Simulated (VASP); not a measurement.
# Ge2Sb (P6/mmm) in VASP: notebook, part 2 of 2

VASP 6.6.1.

## Step 3: Single point, PBE

This run uses another cell than the first one, of 23.15 Å³/atom.

Contents of INCAR:

```
ALGO = Normal ; EDIFF = 1E-7
ENCUT = 520 ; GGA = PE
ISIF = 2 ; ISMEAR = 0
LASPH = T ; LCHARG = F
LREAL = F ; LWAVE = F
NBANDS = 24 ; NELM = 80
PREC = Accurate ; SIGMA = 0.1
```

Contents of KPOINTS:

```
k-points
0
Gamma
  6 6 4
```

Contents of POSCAR:

```
Ge2Sb
1.0
    3.0819367572     -0.0000000024      0.0000000000
   -1.5409683765      2.6690355258      0.0000000000
    0.0000000000      0.0000000000      8.4422775674
Ge Sb
2 1
Direct
    0.0000000000      0.0000000000      0.6640647297
    0.0000000000      0.0000000000      0.3359352703
    0.0000000000      0.0000000000      0.0000000000
```

Potentials or basis: VASP PAW PBE potentials, release 64 (Ge_d, Sb).

On the command line:

```console
> cat potpaw_PBE.64/Ge_d/POTCAR potpaw_PBE.64/Sb/POTCAR > POTCAR
> mpirun -np 1 vasp_std > vasp.out
```

OUTCAR:

```text
EDIFF = 1E-7
   ENCUT = 520
   GGA = PE
   ISIF = 2
   ISMEAR = 0
   LASPH = T
   LREAL = F
   NELM = 80
   PREC = Accurate

 ion  position               nearest neighbor table
   1  0.000  0.000  0.664-   2 2.77   3 2.84
   2  0.000  0.000  0.336-   1 2.77   3 2.84
   3  0.000  0.000  0.000-   1 2.84   2 2.84

  LATTYP: Found a hexagonal cell.
 ALAT       =     3.0819367572
 C/A-ratio  =     2.7392767057

  Lattice vectors:

 A1 = (   3.0819367572,  -0.0000000024,   0.0000000000)
 A2 = (  -1.5409683765,   2.6690355258,   0.0000000000)
 A3 = (   0.0000000000,   0.0000000000,   8.4422775674)

Analysis of symmetry for initial positions (statically):
=====================================================================
 Subroutine PRICEL returns:
 Original cell was already a primitive cell.

 Routine SETGRP: Setting up the symmetry group for a
 hexagonal supercell.

 Subroutine GETGRP returns: Found 24 space group operations
 (whereof 24 operations were pure point group operations)
 out of a pool of 24 trial point group operations.

The static configuration has the point symmetry D_6h.

Analysis of symmetry for dynamics (positions and initial velocities):
=====================================================================
 Subroutine PRICEL returns:
 Original cell was already a primitive cell.

 Routine SETGRP: Setting up the symmetry group for a
 hexagonal supercell.

 Subroutine GETGRP returns: Found 24 space group operations
 (whereof 24 operations were pure point group operations)
 out of a pool of 24 trial point group operations.

The dynamic configuration has the point symmetry D_6h.

 Subroutine INISYM returns: Found 24 space group operations
 (whereof 24 operations are pure point group operations),
 and found     1 'primitive' translations

----------------------------------------------------------------------------------------

                                     Primitive cell

  volume of cell :      69.4445

  direct lattice vectors                    reciprocal lattice vectors
     3.081936757 -0.000000002  0.000000000     0.324471292  0.187333587  0.000000000
    -1.540968376  2.669035526  0.000000000     0.000000000  0.374667175  0.000000000
     0.000000000  0.000000000  8.442277567     0.000000000  0.000000000  0.118451448

  length of vectors
     3.081936757  3.081936757  8.442277567     0.374667175  0.374667175  0.118451448

  position of ions in fractional coordinates (direct lattice)
     0.000000000  0.000000000  0.664064730
     0.000000000  0.000000000  0.335935270
     0.000000000  0.000000000  0.000000000

  ion indices of the primitive-cell ions
   primitive index   ion index
                 1           1
                 2           2
                 3           3

----------------------------------------------------------------------------------------

 KPOINTS: k-points

Automatic generation of k-mesh.
 Grid dimensions read from file:
 generate k-points for:    6    6    4

 Generating k-lattice:

  Cartesian coordinates                     Fractional coordinates (reciprocal lattice)
     0.054078549  0.031222265  0.000000000     0.166666667  0.000000000  0.000000000
     0.000000000  0.062444529  0.000000000     0.000000000  0.166666667  0.000000000
     0.000000000  0.000000000  0.029612862     0.000000000  0.000000000  0.250000000

  Length of vectors
     0.062444529  0.062444529  0.029612862

  Shift w.r.t. Gamma in fractional coordinates (k-lattice)
     0.000000000  0.000000000  0.000000000

 Subroutine IBZKPT returns following result:
 ===========================================

 Found     21 irreducible k-points:

 Following reciprocal coordinates:
            Coordinates               Weight
  0.000000  0.000000  0.000000      1.000000
  0.166667  0.000000  0.000000      6.000000
  0.333333  0.000000  0.000000      6.000000
  0.500000 -0.000000  0.000000      3.000000
  0.166667  0.166667  0.000000      6.000000
  0.333333  0.166667  0.000000     12.000000
[... 13 lines left out ...]
  0.333333  0.166667  0.500000     12.000000
  0.333333  0.333333  0.500000      2.000000
   k-points           NKPTS =     21   k-points in BZ     NKDIM =     21   number of bands    NBANDS=     24
   number of dos      NEDOS =    301   number of ions     NIONS =      3
   total plane-waves  NPLWV =  36864
   dimension x,y,z NGX =    24 NGY =   24 NGZ =   64
   dimension x,y,z NGXF=    48 NGYF=   48 NGZF=  128
   ions per type =               2   1
   NGX,Y,Z   is equivalent  to a cutoff of  12.95, 12.95, 12.60 a.u.
   NGXF,Y,Z  is equivalent  to a cutoff of  25.89, 25.89, 25.21 a.u.
 SYSTEM =  unknown system
   PREC   = accura    normal or accurate (medium, high low for compatibility)
   ISTART =      0    job   : 0-new  1-cont  2-samecut
   ICHARG =      2    charge: 1-file 2-atom 10-const
   ISPIN  =      1    spin polarized calculation?
   LNONCOLLINEAR =      F non collinear calculations
   LSORBIT =      F    spin-orbit coupling
   LASPH  =      T    aspherical Exc in radial PAW
   ENCUT  =  520.0 eV  38.22 Ry    6.18 a.u.   5.73  5.73 15.70*2*pi/ulx,y,z
   NELM   =     80;   NELMIN=  2; NELMDL= -5     # of ELM steps
   EDIFF  = 0.1E-06   stopping-criterion for ELM
   LREAL  =      F    real-space projection
   EDIFFG = 0.1E-05   stopping-criterion for IOM
   NSW    =      0    number of steps for IOM
   IBRION =     -1    ionic relax: 0-MD 1-quasi-New 2-CG
   NFREE  =      0    steps in history (QN), initial steepest desc. (CG)
   ISIF   =      2    stress and relaxation
   ISYM   =      2    0-nonsym 1-usesym 2-fastsym
   POTIM  = 0.5000    time-step for ionic-motion
   TEBEG  =    0.0;   TEEND  =   0.0 temperature during run
   PSTRESS=    0.0 pullay stress
   NELECT =      33.0000    total number of electrons
   NUPDOWN=      -1.0000    fix difference up-down
   EMIN   =  10.00;   EMAX   =-10.00  energy-range for DOS
   EFERMI =   0.00;   METHOD = LEGACY
   ISMEAR =     0;   SIGMA  =   0.10  broadening in eV -4-tet -1-fermi 0-gaus
   EFERMI_NEDOS =   21; number of points for ismear=-14 and -15
   IALGO  =     38    algorithm
   IMIX   =      4    mixing-type and parameters
     AMIX     =   0.40;   BMIX     =  1.00
     AMIX_MAG =   1.60;   BMIX_MAG =  1.00
  volume/ion in A,a.u.               =      23.15       156.21
  Fermi-wavevector in a.u.,A,eV,Ry     =   1.277518  2.414158 22.205407  1.632051
  Thomas-Fermi vector in A             =   2.410113
   LORBIT       =      0    0 simple, 1 ext, 2 COOP (PROOUT), +10 PAW based schemes
   GGA     = PE    functional components
   LHFCALC =     F    Hartree Fock is set to
   AEXX    =    0.0000 exact exchange contribution
   IVDW    =     0    specifies the selected vdW correction
   LEPSILON=     F    determine dielectric tensor
   LRPA    =     F    only Hartree local field effects (RPA)
 non-spin polarized calculation
 Gauss-broadening in eV      SIGMA  =   0.10
  energy-cutoff  :      520.00
  volume of cell :       69.44
 maximum number of plane-waves:      1882
 NGX is ok and might be reduce to    24
   NGX = 11   NGY = 11   NGZ = 31

 number of electron      32.9999994 magnetization

 Free energy of the ion-electron system (eV)
  ---------------------------------------------------
  ext. energy  EPLUGINS =         0.00000000
  ---------------------------------------------------
  free energy    TOTEN  =       -12.17061837 eV

  energy without entropy =      -12.16197080  energy(sigma->0) =      -12.16629459

 E-fermi :   6.4324     XC(G=0): -10.4483

 val. band max:        6.4016771991   @ k =   0.3333   0.1667   0.5000
 cond. band min:       6.4907064735   @ k =   0.3333   0.0000   0.0000
 fundamental gap:      0.0890292744
 Fermi energy:         6.4323824383

 k-point     1 :       0.0000    0.0000    0.0000
  band No.  band energies     occupation
      1     -18.2067      2.00000
      2     -18.1646      2.00000
      3     -18.1646      2.00000
      4     -18.1609      2.00000
      5     -18.1609      2.00000
      6     -18.1268      2.00000
[... 16 lines left out ...]
     23      15.6336      0.00000
     24      18.0728      0.00000
[... 517 lines left out ...]
      2     -18.1514      2.00000
      3     -18.1514      2.00000
      4     -18.1339      2.00000
      5     -18.1339      2.00000
      6     -18.1308      2.00000
[... 16 lines left out ...]
     23      12.1715      0.00000
     24      12.4167      0.00000

------------------------ aborting loop because EDIFF is reached ----------------------------------------

  FORCE on cell =-STRESS in cart. coord.  units (eV):
  Direction    XX          YY          ZZ          XY          YZ          ZX
  --------------------------------------------------------------------------------------
  -------------------------------------------------------------------------------------
  Total       -0.0539965     -0.0539965      0.1494896     -0.0000000     -0.0000000      0.0000000
  in kB       -1.2457722     -1.2457722      3.4489255     -0.0000000     -0.0000000      0.0000000
  external PRESSURE =       0.3191270 kB  Pullay stress =       0.0000000 kB

 VOLUME and BASIS-vectors are now :
 -----------------------------------------------------------------------------
  energy-cutoff  :      520.00
  volume of cell :       69.44
      direct lattice vectors                 reciprocal lattice vectors
     3.081936757 -0.000000002  0.000000000     0.324471292  0.187333587  0.000000000
    -1.540968376  2.669035526  0.000000000     0.000000000  0.374667175  0.000000000
     0.000000000  0.000000000  8.442277567     0.000000000  0.000000000  0.118451448

 POSITION                                       TOTAL-FORCE (eV/Angst)
 -----------------------------------------------------------------------------------
      0.00000      0.00000      5.60622        -0.000000      0.000000     -0.008537
      0.00000      0.00000      2.83606         0.000000     -0.000000      0.008537
      0.00000      0.00000      0.00000         0.000000      0.000000      0.000000
 -----------------------------------------------------------------------------------
    total drift:                                0.000000      0.000000      0.000000

  FREE ENERGIE OF THE ION-ELECTRON SYSTEM (eV)
  ---------------------------------------------------
  free  energy   TOTEN  =       -12.1706183668 eV

  energy  without entropy=      -12.1619708035  energy(sigma->0) =      -12.16629459
```

OSZICAR:

```text
N       E                     dE             d eps       ncg     rms          rms(c)
DAV:   1     0.239089328212E+03    0.23909E+03   -0.15401E+04  1168   0.301E+03
DAV:   2     0.242687286454E+02   -0.21482E+03   -0.20728E+03  1032   0.669E+02
DAV:   3    -0.107352295173E+02   -0.35004E+02   -0.34643E+02  1168   0.147E+02
DAV:   4    -0.121527972111E+02   -0.14176E+01   -0.14162E+01  1192   0.337E+01
DAV:   5    -0.121845269862E+02   -0.31730E-01   -0.31729E-01  1184   0.577E+00    0.292E+00
DAV:   6    -0.121737637714E+02    0.10763E-01   -0.42898E-02  1344   0.174E+00    0.173E+00
DAV:   7    -0.121725078095E+02    0.12560E-02   -0.29277E-02  1384   0.175E+00    0.378E-01
DAV:   8    -0.121705964077E+02    0.19114E-02   -0.11885E-02  1176   0.522E-01    0.847E-02
DAV:   9    -0.121706423930E+02   -0.45985E-04   -0.20698E-03  1296   0.620E-01    0.496E-02
DAV:  10    -0.121706266186E+02    0.15774E-04   -0.66821E-05  1240   0.998E-02    0.336E-02
DAV:  11    -0.121706187057E+02    0.79129E-05   -0.61876E-05  1456   0.114E-01    0.787E-03
DAV:  12    -0.121706189014E+02   -0.19565E-06   -0.19717E-06  1128   0.102E-02    0.228E-03
DAV:  13    -0.121706184593E+02    0.44207E-06   -0.10553E-07   880   0.340E-03    0.120E-03
DAV:  14    -0.121706183668E+02    0.92549E-07   -0.48894E-08   728   0.315E-03
   1 F= -.12170618E+02 E0= -.12166295E+02  d E =-.864756E-02
```

Run time: 58 s. Hardware: 1 thread of Intel Xeon 8259CL, shared host; peak memory 0.19 GiB.

What came out:

```
Free energy            : -12.1706 eV
Pressure               : 0.0 GPa
Largest force          : 0.009 eV/Å
Band gap on the k mesh : zero (an odd number of electrons rules out a gap without spin polarisation)
```

Forces on the atoms (eV/Å):
```
Ge   0.000  0.000 -0.009
Ge   0.000  0.000  0.009
Sb   0.000  0.000  0.000
```

Caveat: the k points lie up to 0.39 Å⁻¹ apart, too coarse for converged energies and pressures of a metal; spin-orbit coupling is left out, which moves the levels of the heavy elements.

## Step 4: Relaxation of cell and atoms, PBE

Contents of INCAR:

```
SYSTEM = Ge2Sb
  PREC = Accurate
  ENCUT = 600
  EDIFF = 1E-6
  ISMEAR = 0
  SIGMA = 0.1
  LREAL = .False.
  LASPH = .True.
  NELM = 60
  ALGO = Normal
  ISIF = 3
  LWAVE = .False.
  LCHARG = .False.
  GGA = PE
  IBRION = 2
  NSW = 90
  EDIFFG = -0.04
```

Contents of KPOINTS:

```
Automatic mesh
0
Gamma
  6 6 4
  0 0 0
```

Contents of POSCAR:

```
Ge2Sb
1.0
    3.7309549500      0.0000000000      0.0000000000
   -1.8654774700      3.2311017600      0.0000000000
    0.0000000000      0.0000000000      5.5562592400
Ge Sb
2 1
Direct
    0.0000000000      0.0000000000      0.6578728900
    0.0000000000      0.0000000000      0.3421271100
    0.0000000000      0.0000000000      0.0000000000
```

Potentials or basis: VASP PAW PBE potentials, release 64 (Ge_d, Sb).

On the command line:

```console
> cat potpaw_PBE.64/Ge_d/POTCAR potpaw_PBE.64/Sb/POTCAR > POTCAR
> mpirun -np 1 vasp_std > vasp.out
```

OUTCAR:

```text
SYSTEM = Ge2Sb
   PREC = Accurate
   ENCUT = 600
   EDIFF = 1E-6
   ISMEAR = 0
   LREAL = .False.
   LASPH = .True.
   NELM = 60
   ISIF = 3
   GGA = PE
   IBRION = 2
   NSW = 90
   EDIFFG = -0.04

 ion  position               nearest neighbor table
   1  0.000  0.000  0.658-   2 1.75   3 1.90
   2  0.000  0.000  0.342-   1 1.75   3 1.90
   3  0.000  0.000  0.000-   1 1.90   2 1.90

  LATTYP: Found a hexagonal cell.
 ALAT       =     3.7309549500
 C/A-ratio  =     1.4892324658

  Lattice vectors:

 A1 = (   3.7309549500,   0.0000000000,   0.0000000000)
 A2 = (  -1.8654774700,   3.2311017600,   0.0000000000)
 A3 = (   0.0000000000,   0.0000000000,   5.5562592400)

[... 181 lines left out ...]
  -------------------------------------------------------------------------------------
  Total        1.7390478      1.7390478    108.3109131      0.0000000      0.0000000     -0.0000000
  in kB       41.5976649     41.5976647   2590.7747641      0.0000001      0.0000000     -0.0000000
  external PRESSURE =     891.3233646 kB  Pullay stress =       0.0000000 kB
[... 2055 lines left out ...]
     19       5.2634      0.00371
     20       5.2634      0.00371

[... ionic steps 4 to 16 ...]

--------------------------------------- Ionic step       17  -------------------------------------------

 number of electron      33.0000041 magnetization

------------------------ aborting loop because EDIFF is reached ----------------------------------------
[... 69 lines left out ...]
--------------------------------------- Ionic step       19  -------------------------------------------

 number of electron      33.0000021 magnetization

 Free energy of the ion-electron system (eV)
  ---------------------------------------------------
  ext. energy  EPLUGINS =         0.00000000
  ---------------------------------------------------
  free energy    TOTEN  =       -12.14580943 eV

  energy without entropy =      -12.13715547  energy(sigma->0) =      -12.14148245

 E-fermi :   6.4648     XC(G=0): -10.4651

 val. band max:        6.4262500995   @ k =   0.3333   0.1667   0.5000
 cond. band min:       6.5293035183   @ k =   0.3333   0.0000   0.0000
 fundamental gap:      0.1030534188
 Fermi energy:         6.4648493107
[... 511 lines left out ...]
  FREE ENERGIE OF THE ION-ELECTRON SYSTEM (eV)
  ---------------------------------------------------
  free  energy   TOTEN  =       -12.1458094256 eV

  energy  without entropy=      -12.1371554711  energy(sigma->0) =      -12.14148245

 reached required accuracy - stopping structural energy minimisation
```

OSZICAR:

```text
N       E                     dE             d eps       ncg     rms          rms(c)
DAV:   1     0.285751580622E+03    0.28575E+03   -0.17973E+04   872   0.416E+03
DAV:   2     0.441442005648E+02   -0.24161E+03   -0.23412E+03   840   0.731E+02
DAV:   3     0.385772753736E+01   -0.40286E+02   -0.39365E+02   924   0.193E+02
[... 232 lines left out ...]
DAV:   1    -0.121458075968E+02   -0.35743E-03   -0.16137E-01   904   0.328E+00    0.883E-02
DAV:   2    -0.121458831711E+02   -0.75574E-04   -0.23824E-03   948   0.527E-01    0.531E-02
DAV:   3    -0.121458165581E+02    0.66613E-04   -0.18839E-04  1152   0.177E-01    0.183E-02
DAV:   4    -0.121458096578E+02    0.69003E-05   -0.42250E-05  1064   0.538E-02    0.538E-03
DAV:   5    -0.121458094256E+02    0.23218E-06   -0.65202E-06   860   0.372E-02
  19 F= -.12145809E+02 E0= -.12141482E+02  d E =-.360158E-03
```

Run time: 11 min. Hardware: 1 thread of Intel Xeon 8259CL, shared host; peak memory 0.24 GiB.

What came out:

```
Free energy                           : -12.1458 eV
Relaxed volume                        : 23.06 Å³/atom
Relaxed cell                          : a = 3.081 Å, b = 3.081 Å, c = 8.415 Å, α = 90.00°, β = 90.00°, γ = 120.00°
Space group after relaxing (to 0.1 Å) : P6/mmm (No. 191)
Pressure after relaxing               : 0.1 GPa
Largest force after relaxing          : 0.022 eV/Å
```

Forces on the atoms (eV/Å):
```
Ge   0.000  0.000 -0.022
Ge   0.000  0.000  0.022
Sb   0.000  0.000  0.000
```

Final structure:
```xyz
3
Lattice="3.0813 0.0000 0.0000 -1.5407 2.6685 0.0000 0.0000 0.0000 8.4146" Properties=species:S:1:pos:R:3 pbc="T T T"
Ge    0.0000    0.0000    5.5899
Ge    0.0000    0.0000    2.8246
Sb    0.0000    0.0000    0.0000
```

Caveat: the highest band isn't always empty, so the run may have too few bands; a cell axis changed by over 15 % at a fixed basis, so the end point is rough; spin-orbit coupling is left out, which moves the levels of the heavy elements.

## Step 5: Overview

```csv
task,cell,cutoff (eV),gap on the mesh (eV),pressure (GPa),largest force (eV/Å)
single point,"a = 3.731, b = 3.731, c = 5.556 Å, angles 90.0, 90.0, 120.0°, 3 atoms, atomic positions A",520,none,89.1,1.64
single point,"a = 3.082, b = 3.082, c = 8.442 Å, angles 90.0, 90.0, 120.0°, 3 atoms, atomic positions B",520,none,0.0,0.01
relaxation of cell and atoms,"relaxed from a = 3.731, b = 3.731, c = 5.556 Å, angles 90.0, 90.0, 120.0°, 3 atoms, atomic positions A",600,-,0.1,0.02
```

Alike in all rows: level PBE; potentials or basis VASP PAW PBE potentials, release 64 (Ge_d, Sb); no spin polarisation; k mesh 6 × 6 × 4; smearing gaussian 0.1 eV.

Caveats: some runs use coarse meshes; spin-orbit coupling is left out, which moves the levels of the heavy elements; the cell stands under pressure (at least some runs); forces of over 1 eV/Å act on the atoms, so gaps and moduli don't describe the material at rest (at least some runs); the highest band isn't always empty, so the run may have too few bands (at least some runs); a cell axis changed by over 15 % at a fixed basis, so the end point is rough (at least some runs).

Total energies depend on the potentials used, so only differences within one code and one set of settings carry meaning.

The «fundamental gap» in VASP's log is the distance between the sampled levels on either side of the Fermi energy, which even a metal has on a finite mesh.

A second look at the settings:

There is a warning in the output of one of the VASP runs behind these results (Ge2Sb, PBE, 6×6×4 mesh):

```
Your highest band is occupied at some k-points! Unless you are
performing a calculation for an insulator or semiconductor, without
unoccupied bands, you have included TOO FEW BANDS!! Please increase
the parameter NBANDS in file INCAR to ensure that the highest band
is unoccupied at all k-points. It is always recommended to include
a few unoccupied bands to accelerate the convergence of
molecular-dynamics runs (even for insulators or semiconductors),
since the presence of unoccupied bands improves wavefunction
prediction and helps to suppress 'band-crossings'.
```

With 20 bands the highest one wasn't always empty. A run without an empty band can't tell whether further states should be occupied, and if they should, its results are off.

The run was repeated with this line in the INCAR, all else as before:

```
NBANDS = 28
```

The warning no longer appears.

|  | first run | second run |
| --- | --- | --- |
| energy per atom, σ → 0 (eV) | -4.0472 | -4.0472 |
| relaxed volume per atom (Å³) | 23.06 | 23.07 |
| relaxed length of the first cell vector (Å) | 3.081 | 3.082 |
| relaxed length of the third cell vector (Å) | 8.415 | 8.415 |

Here the values hardly move, which could only be known by checking.

Both runs used VASP 6.6.1, the later one in a build with local bug fixes. The second took 6.0 min on one core of an Intel Xeon 6975P-C, on a shared host.
